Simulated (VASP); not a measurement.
# Sb5Mo (P-6m2) in VASP: a series of runs

Runs on Sb5Mo. Level: PBE. Tasks: single point, relaxation of cell and atoms.

Everything below comes from runs of VASP 6.6.1. Logs are shortened: lines on timing, memory, paths and dates and some standing lists are left out, and cuts for length are marked.

### 1 The cell of the first run

Symmetry: P-6m2, No. 187, hexagonal system. The conventional cell has a = 3.365 Å, b = 3.365 Å, c = 15.501 Å, α = 90.00°, β = 90.00°, γ = 120.00°. Within 3.7 Å of Sb (site symmetry 3m) lie 3 Mo at 2.79 Å and 9 Sb at 3.36 to 3.67 Å. Sb (site symmetry 3m) has 12 Sb at 3.28 to 3.67 Å within 4.3 Å. Within 4.3 Å of Sb (site symmetry -6m2) lie 12 Sb at 3.28 to 3.36 Å. Within 3.7 Å of Mo (site symmetry -6m2) lie 6 Sb at 2.79 Å and 6 Mo at 3.36 Å.

The cell was generated, and may not be a known phase.

### 2 Single point, PBE

INCAR reads:

```
PREC = Accurate
ENCUT = 520
EDIFF = 1E-6
ISMEAR = 0
SIGMA = 0.1
LREAL = False
LASPH = True
NELM = 100
ALGO = Normal
ISIF = 2
LWAVE = False
LCHARG = True
GGA = PE
LELF = True
LVHAR = True
NBANDS = 28
```

KPOINTS reads:

```
Automatic mesh
0
Gamma
  6 6 1
```

POSCAR reads:

```
Sb5Mo
1.0
    3.3649960777      0.0000000029      0.0000000000
   -1.6824980413      2.9141720854      0.0000000000
    0.0000000000      0.0000000000     15.5010707315
Sb Mo
5 1
Direct
    0.6666666667      0.3333333333      0.8712017497
    0.0000000000      0.0000000000      0.6706945265
    0.6666666667      0.3333333333      0.5000000000
    0.0000000000      0.0000000000      0.3293054735
    0.6666666667      0.3333333333      0.1287982503
    0.0000000000      0.0000000000      0.0000000000
```

Potentials or basis: VASP PAW PBE potentials, release 64 (Sb, Mo_sv).

Started as:

```bash
$ cat potpaw_PBE.64/Sb/POTCAR potpaw_PBE.64/Mo_sv/POTCAR > POTCAR
$ mpirun -np 1 vasp_std > vasp.out
```

OUTCAR:

```text
PREC = Accurate
   ENCUT = 520
   EDIFF = 1E-6
   ISMEAR = 0
   LREAL = False
   LASPH = True
   NELM = 100
   ISIF = 2
   GGA = PE

 ion  position               nearest neighbor table
   1  0.667  0.333  0.871-   6 2.79   6 2.79   6 2.79   2 3.67   2 3.67   2 3.67
   2  0.000  0.000  0.671-   3 3.28   3 3.28   3 3.28   1 3.67   1 3.67   1 3.67
   3  0.667  0.333  0.500-   2 3.28   4 3.28   2 3.28   4 3.28   2 3.28   4 3.28
   4  0.000  0.000  0.329-   3 3.28   3 3.28   3 3.28   5 3.67   5 3.67   5 3.67
   5  0.667  0.333  0.129-   6 2.79   6 2.79   6 2.79   4 3.67   4 3.67   4 3.67
   6  0.000  0.000  0.000-   1 2.79   5 2.79   1 2.79   5 2.79   1 2.79   5 2.79

  LATTYP: Found a hexagonal cell.
 ALAT       =     3.3649960777
 C/A-ratio  =     4.6065642793

  Lattice vectors:

 A1 = (   3.3649960777,   0.0000000029,   0.0000000000)
 A2 = (  -1.6824980413,   2.9141720854,   0.0000000000)
 A3 = (   0.0000000000,   0.0000000000,  15.5010707315)

Analysis of symmetry for initial positions (statically):
=====================================================================
 Subroutine PRICEL returns:
 Original cell was already a primitive cell.

 Routine SETGRP: Setting up the symmetry group for a
 hexagonal supercell.

 Subroutine GETGRP returns: Found 12 space group operations
 (whereof 12 operations were pure point group operations)
 out of a pool of 24 trial point group operations.

The static configuration has the point symmetry D_3h.

Analysis of symmetry for dynamics (positions and initial velocities):
=====================================================================
 Subroutine PRICEL returns:
 Original cell was already a primitive cell.

 Routine SETGRP: Setting up the symmetry group for a
 hexagonal supercell.

 Subroutine GETGRP returns: Found 12 space group operations
 (whereof 12 operations were pure point group operations)
 out of a pool of 24 trial point group operations.

The dynamic configuration has the point symmetry D_3h.

 Subroutine INISYM returns: Found 12 space group operations
 (whereof 12 operations are pure point group operations),
 and found     1 'primitive' translations

----------------------------------------------------------------------------------------

                                     Primitive cell

  volume of cell :     152.0063

  direct lattice vectors                    reciprocal lattice vectors
     3.364996078  0.000000003  0.000000000     0.297177166  0.171575317  0.000000000
    -1.682498041  2.914172085  0.000000000    -0.000000000  0.343150634  0.000000000
     0.000000000  0.000000000 15.501070732     0.000000000  0.000000000  0.064511673

  length of vectors
     3.364996078  3.364996078 15.501070732     0.343150634  0.343150634  0.064511673

  position of ions in fractional coordinates (direct lattice)
     0.666666667  0.333333333  0.871201750
     0.000000000  0.000000000  0.670694527
     0.666666667  0.333333333  0.500000000
     0.000000000  0.000000000  0.329305473
     0.666666667  0.333333333  0.128798250
     0.000000000  0.000000000  0.000000000

  ion indices of the primitive-cell ions
   primitive index   ion index
                 1           1
                 2           2
                 3           3
                 4           4
                 5           5
                 6           6

----------------------------------------------------------------------------------------

 KPOINTS: Automatic mesh

Automatic generation of k-mesh.
 Grid dimensions read from file:
 generate k-points for:    6    6    1

 Generating k-lattice:

  Cartesian coordinates                     Fractional coordinates (reciprocal lattice)
     0.049529528  0.028595886  0.000000000     0.166666667  0.000000000  0.000000000
    -0.000000000  0.057191772  0.000000000     0.000000000  0.166666667  0.000000000
     0.000000000  0.000000000  0.064511673     0.000000000  0.000000000  1.000000000

  Length of vectors
     0.057191772  0.057191772  0.064511673

  Shift w.r.t. Gamma in fractional coordinates (k-lattice)
     0.000000000  0.000000000  0.000000000

 Subroutine IBZKPT returns following result:
 ===========================================

 Found      7 irreducible k-points:

 Following reciprocal coordinates:
            Coordinates               Weight
  0.000000  0.000000  0.000000      1.000000
  0.166667  0.000000  0.000000      6.000000
  0.333333  0.000000  0.000000      6.000000
  0.500000  0.000000  0.000000      3.000000
  0.166667  0.166667  0.000000      6.000000
  0.333333  0.166667  0.000000     12.000000
  0.333333  0.333333  0.000000      2.000000
   k-points           NKPTS =      7   k-points in BZ     NKDIM =      7   number of bands    NBANDS=     28
   number of dos      NEDOS =    301   number of ions     NIONS =      6
   total plane-waves  NPLWV =  94080
   dimension x,y,z NGX =    28 NGY =   28 NGZ =  120
   dimension x,y,z NGXF=    56 NGYF=   56 NGZF=  240
   ions per type =               5   1
   NGX,Y,Z   is equivalent  to a cutoff of  13.83, 13.83, 12.87 a.u.
   NGXF,Y,Z  is equivalent  to a cutoff of  27.67, 27.67, 25.74 a.u.
 SYSTEM =  unknown system
   PREC   = accura    normal or accurate (medium, high low for compatibility)
   ISTART =      0    job   : 0-new  1-cont  2-samecut
   ICHARG =      2    charge: 1-file 2-atom 10-const
   ISPIN  =      1    spin polarized calculation?
   LNONCOLLINEAR =      F non collinear calculations
   LSORBIT =      F    spin-orbit coupling
   LASPH  =      T    aspherical Exc in radial PAW
   ENCUT  =  520.0 eV  38.22 Ry    6.18 a.u.   6.26  6.26 28.82*2*pi/ulx,y,z
   NELM   =    100;   NELMIN=  2; NELMDL= -5     # of ELM steps
   EDIFF  = 0.1E-05   stopping-criterion for ELM
   LREAL  =      F    real-space projection
   EDIFFG = 0.1E-04   stopping-criterion for IOM
   NSW    =      0    number of steps for IOM
   IBRION =     -1    ionic relax: 0-MD 1-quasi-New 2-CG
   NFREE  =      0    steps in history (QN), initial steepest desc. (CG)
   ISIF   =      2    stress and relaxation
   ISYM   =      2    0-nonsym 1-usesym 2-fastsym
   POTIM  = 0.5000    time-step for ionic-motion
   TEBEG  =    0.0;   TEEND  =   0.0 temperature during run
   PSTRESS=    0.0 pullay stress
   NELECT =      39.0000    total number of electrons
   NUPDOWN=      -1.0000    fix difference up-down
   EMIN   =  10.00;   EMAX   =-10.00  energy-range for DOS
   EFERMI =   0.00;   METHOD = LEGACY
   ISMEAR =     0;   SIGMA  =   0.10  broadening in eV -4-tet -1-fermi 0-gaus
   EFERMI_NEDOS =   21; number of points for ismear=-14 and -15
   IALGO  =     38    algorithm
   IMIX   =      4    mixing-type and parameters
     AMIX     =   0.40;   BMIX     =  1.00
     AMIX_MAG =   1.60;   BMIX_MAG =  1.00
  volume/ion in A,a.u.               =      25.33       170.96
  Fermi-wavevector in a.u.,A,eV,Ry     =   1.040262  1.965809 14.723464  1.082144
  Thomas-Fermi vector in A             =   2.174829
   LORBIT       =      0    0 simple, 1 ext, 2 COOP (PROOUT), +10 PAW based schemes
   GGA     = PE    functional components
   LHFCALC =     F    Hartree Fock is set to
   AEXX    =    0.0000 exact exchange contribution
   IVDW    =     0    specifies the selected vdW correction
   LEPSILON=     F    determine dielectric tensor
   LRPA    =     F    only Hartree local field effects (RPA)
 non-spin polarized calculation
 Gauss-broadening in eV      SIGMA  =   0.10
  energy-cutoff  :      520.00
  volume of cell :      152.01
 maximum number of plane-waves:      4161
 NGX is ok and might be reduce to    28
   NGX = 13   NGY = 13   NGZ = 57

 number of electron      38.9999995 magnetization

 Free energy of the ion-electron system (eV)
  ---------------------------------------------------
  ext. energy  EPLUGINS =         0.00000000
  ---------------------------------------------------
  free energy    TOTEN  =       -30.14517709 eV

  energy without entropy =      -30.10936377  energy(sigma->0) =      -30.12727043

 E-fermi :   8.5972     XC(G=0): -10.4691

 val. band max:        8.5724885039   @ k =   0.0000   0.0000   0.0000
 cond. band min:       8.6084734613   @ k =   0.3333   0.1667   0.0000
 fundamental gap:      0.0359849575
 Fermi energy:         8.5972420874

 k-point     1 :       0.0000    0.0000    0.0000
  band No.  band energies     occupation
      1     -52.0610      2.00000
      2     -26.1379      2.00000
      3     -26.1109      2.00000
      4     -26.1109      2.00000
      5      -4.2517      2.00000
      6      -3.1383      2.00000
[... 20 lines left out ...]
     27      13.8397      0.00000
     28      14.0434      0.00000

 k-point     2 :       0.1667    0.0000    0.0000
  band No.  band energies     occupation
      1     -52.0567      2.00000
      2     -26.1597      2.00000
      3     -26.1283      2.00000
      4     -26.1225      2.00000
      5      -3.7645      2.00000
      6      -2.6712      2.00000
[... 20 lines left out ...]
     27      12.8042      0.00000
     28      13.4962      0.00000

 k-point     3 :       0.3333    0.0000    0.0000
  band No.  band energies     occupation
      1     -52.0481      2.00000
      2     -26.2559      2.00000
      3     -26.1456      2.00000
      4     -26.1092      2.00000
      5      -2.3466      2.00000
      6      -1.3438      2.00000
[... 20 lines left out ...]
     27      12.2717      0.00000
     28      12.3637      0.00000

 k-point     4 :       0.5000    0.0000    0.0000
  band No.  band energies     occupation
      1     -52.0438      2.00000
      2     -26.3035      2.00000
      3     -26.1571      2.00000
      4     -26.0997      2.00000
      5      -0.7230      2.00000
      6      -0.0155      2.00000
[... 20 lines left out ...]
     27      11.8478      0.00000
     28      12.4361      0.00000

 k-point     5 :       0.1667    0.1667    0.0000
  band No.  band energies     occupation
      1     -52.0503      2.00000
      2     -26.2229      2.00000
      3     -26.1491      2.00000
      4     -26.1140      2.00000
      5      -2.8078      2.00000
      6      -1.7675      2.00000
[... 20 lines left out ...]
     27      11.3430      0.00000
     28      11.7860      0.00000

 k-point     6 :       0.3333    0.1667    0.0000
  band No.  band energies     occupation
      1     -52.0438      2.00000
      2     -26.2791      2.00000
      3     -26.1820      2.00000
      4     -26.0997      2.00000
      5      -1.0575      2.00000
      6      -0.2327      2.00000
[... 20 lines left out ...]
     27      10.9246      0.00000
     28      11.2199      0.00000

 k-point     7 :       0.3333    0.3333    0.0000
  band No.  band energies     occupation
      1     -52.0417      2.00000
      2     -26.2517      2.00000
      3     -26.2394      2.00000
      4     -26.0949      2.00000
      5       0.3304      2.00000
      6       0.5956      2.00000
[... 20 lines left out ...]
     27      10.9155      0.00000
     28      11.4381      0.00000

------------------------ aborting loop because EDIFF is reached ----------------------------------------

  FORCE on cell =-STRESS in cart. coord.  units (eV):
  Direction    XX          YY          ZZ          XY          YZ          ZX
  --------------------------------------------------------------------------------------
  -------------------------------------------------------------------------------------
  Total       -0.2296639     -0.2296639      0.0519622     -0.0000000     -0.0000000      0.0000000
  in kB       -2.4207054     -2.4207054      0.5476920     -0.0000000     -0.0000000      0.0000000
  external PRESSURE =      -1.4312396 kB  Pullay stress =       0.0000000 kB

 VOLUME and BASIS-vectors are now :
 -----------------------------------------------------------------------------
  energy-cutoff  :      520.00
  volume of cell :      152.01
      direct lattice vectors                 reciprocal lattice vectors
     3.364996078  0.000000003  0.000000000     0.297177166  0.171575317  0.000000000
    -1.682498041  2.914172085  0.000000000    -0.000000000  0.343150634  0.000000000
     0.000000000  0.000000000 15.501070732     0.000000000  0.000000000  0.064511673

 POSITION                                       TOTAL-FORCE (eV/Angst)
 -----------------------------------------------------------------------------------
      1.68250      0.97139     13.50456        -0.000000     -0.000000      0.006493
      0.00000      0.00000     10.39648        -0.000000      0.000000     -0.022025
      1.68250      0.97139      7.75054        -0.000000      0.000000     -0.000000
      0.00000      0.00000      5.10459        -0.000000      0.000000      0.022025
      1.68250      0.97139      1.99651         0.000000      0.000000     -0.006493
      0.00000      0.00000      0.00000         0.000000     -0.000000     -0.000000
 -----------------------------------------------------------------------------------
    total drift:                               -0.000000      0.000000      0.000000

  FREE ENERGIE OF THE ION-ELECTRON SYSTEM (eV)
  ---------------------------------------------------
  free  energy   TOTEN  =       -30.1451770948 eV

  energy  without entropy=      -30.1093637711  energy(sigma->0) =      -30.12727043
```

Wall time 54 s (1 thread of Intel Xeon Platinum 8259CL at 2.50GHz (Skylake/Cascade Lake), shared host); peak memory 0.29 GiB.

Results:

```yaml
Free_energy: -30.1452 eV
Pressure: -0.1 GPa
Largest_force: 0.022 eV/Å
Band_gap_on_the_k_mesh: zero (an odd number of electrons rules out a gap without spin polarisation)
```

Forces on the atoms (eV/Å):
```
Sb   0.000  0.000  0.006
Sb   0.000  0.000 -0.022
Sb   0.000  0.000  0.000
Sb   0.000  0.000  0.022
Sb   0.000  0.000 -0.006
Mo   0.000  0.000  0.000
```

Stress tensor (GPa, compression positive):
```
-0.24  0.00  0.00
 0.00 -0.24  0.00
 0.00  0.00  0.05
```

Caveat: the k points lie up to 0.41 Å⁻¹ apart, too coarse for converged energies and pressures of a metal; spin-orbit coupling is left out, which moves the levels of the heavy elements.

### 3 Relaxation of cell and atoms, PBE

This run uses another cell than the first one, of 26.29 Å³/atom.

INCAR reads:

```
SYSTEM = Sb5Mo
PREC     = Accurate       ! precision mode
ENCUT    = 600            ! plane-wave cutoff, eV
EDIFF    = 1E-7           ! SCF threshold, eV
ISMEAR   = 0              ! smearing method
SIGMA    = 0.1            ! smearing width, eV
LREAL    = .False.        ! projectors in reciprocal space
LASPH    = .True.         ! aspherical terms in the spheres
NELM     = 100            ! most SCF steps
ALGO     = Normal         ! electronic algorithm
ISIF     = 3              ! what is computed and relaxed
LWAVE    = .False.        ! write WAVECAR
LCHARG   = .False.        ! write CHGCAR
GGA      = PE             ! functional
IBRION   = 2              ! ionic algorithm
NSW      = 90             ! ionic steps
EDIFFG   = -0.04          ! ionic threshold
```

KPOINTS reads:

```
regular mesh
0
Gamma
  6 6 1
  0 0 0
```

POSCAR reads:

```
Sb5Mo
1.0
    3.3464274100      0.0000000000      0.0000000000
   -1.6732137100      2.8980911500      0.0000000000
    0.0000000000      0.0000000000     16.2661161800
Sb Mo
5 1
Direct
    0.6666666700      0.3333333300      0.8353336500
    0.0000000000      0.0000000000      0.6676422400
    0.6666666700      0.3333333300      0.5000000000
    0.0000000000      0.0000000000      0.3323577600
    0.6666666700      0.3333333300      0.1646663500
    0.0000000000      0.0000000000      0.0000000000
```

Potentials or basis: VASP PAW PBE potentials, release 64 (Sb, Mo_sv).

Started as:

```bash
$ cat potpaw_PBE.64/Sb/POTCAR potpaw_PBE.64/Mo_sv/POTCAR > POTCAR
$ mpirun -np 1 vasp_std > vasp.out
```

Wall time 10 min (1 thread of Intel Xeon Platinum 8259CL at 2.50GHz (Skylake/Cascade Lake), shared host); peak memory 0.36 GiB.

It converged, with:

```
Free energy                           : -30.1465 eV
Relaxed volume                        : 25.36 Å³/atom
Relaxed cell                          : a = 3.360 Å, b = 3.360 Å, c = 15.560 Å, α = 90.00°, β = 90.00°, γ = 120.00°
Space group after relaxing (to 0.1 Å) : P-6m2 (No. 187)
Energy gained by relaxing             : 301.7 meV/atom
Ionic steps                           : 11
Pressure after relaxing               : 0.0 GPa
Largest force after relaxing          : 0.025 eV/Å
Band gap on the k mesh                : zero (an odd number of electrons rules out a gap without spin polarisation)
```

Forces on the atoms (eV/Å):
```
Sb   0.000  0.000 -0.025
Sb   0.000  0.000  0.006
Sb   0.000  0.000  0.000
Sb   0.000  0.000 -0.006
Sb   0.000  0.000  0.025
Mo   0.000  0.000  0.000
```

Step by step:
| step | energy change (eV) | largest force (eV/Å) | pressure (GPa) | volume (Å³) |
| --- | --- | --- | --- | --- |
| 1 | 0.0000 | 1.9302 | -5.53 | 157.75 |
| 2 | -0.5481 | 2.0197 | 4.06 | 137.94 |
| 3 | -0.5514 | 2.0342 | 3.26 | 139.06 |
| 4 | -1.1244 | 1.4289 | 4.91 | 137.09 |
| 5 | -1.2882 | 0.7985 | 7.14 | 135.75 |
| 6 | -1.7098 | 0.7565 | -0.72 | 149.84 |
| 7 | -1.7180 | 0.7479 | -1.68 | 152.30 |
| 8 | -1.7842 | 0.3285 | -0.83 | 152.38 |
| 9 | -1.8000 | 0.0734 | -0.06 | 152.44 |
| 10 | -1.8093 | 0.0294 | 0.00 | 152.24 |
| 11 | -1.8101 | 0.0249 | 0.04 | 152.17 |

Final structure:
```
Sb Mo
1.0
     3.36041    0.00000    0.00000
    -1.68020    2.91020    0.00000
     0.00000    0.00000   15.56034
Sb Mo
5 1
Direct
  0.66667 0.33333 0.87173
  0.00000 0.00000 0.66965
  0.66667 0.33333 0.50000
  0.00000 0.00000 0.33035
  0.66667 0.33333 0.12827
  0.00000 0.00000 0.00000
```

Levels at points of the mesh, in eV from the Fermi level:
```
           k point  band 17  band 18  band 19  band 20  band 21  band 22
(0.00, 0.00, 0.00)    -0.03     0.42     3.62     3.62     3.74     4.50
(0.50, 0.00, 0.00)    -1.32    -0.90    -0.63     0.46     0.81     1.02
```

Caveat: the k points lie up to 0.40 Å⁻¹ apart in the final cell, too coarse for converged energies and pressures of a metal; the highest band isn't always empty, so the run may have too few bands; spin-orbit coupling is left out, which moves the levels of the heavy elements.

The gap in the log of VASP goes by the Fermi energy; the results here count the filled bands.

A second look at the settings:

There is a warning in the output of one of the VASP runs behind these results (Sb5Mo, PBE, 6×6×1 mesh):

```
Your highest band is occupied at some k-points! Unless you are
performing a calculation for an insulator or semiconductor, without
unoccupied bands, you have included TOO FEW BANDS!! Please increase
the parameter NBANDS in file INCAR to ensure that the highest band
is unoccupied at all k-points. It is always recommended to include
a few unoccupied bands to accelerate the convergence of
molecular-dynamics runs (even for insulators or semiconductors),
since the presence of unoccupied bands improves wavefunction
prediction and helps to suppress 'band-crossings'.
```

With 23 bands the highest one wasn't always empty. A run without an empty band can't tell whether further states should be occupied, and if they should, its results are off.

The run was repeated with this line in the INCAR, all else as before:

```
NBANDS = 33
```

The warning no longer appears.

|  | first run | second run |
| --- | --- | --- |
| energy per atom, σ → 0 (eV) | -5.0215 | -5.0214 |
| relaxed volume per atom (Å³) | 25.36 | 25.48 |
| relaxed length of the first cell vector (Å) | 3.360 | 3.363 |
| relaxed length of the third cell vector (Å) | 15.560 | 15.604 |

Here the values hardly move, which could only be known by checking.

Both runs used VASP 6.6.1, the later one in a build with local bug fixes. The second took 9.7 min on one core of an Intel Xeon 6975P-C, on a shared host.
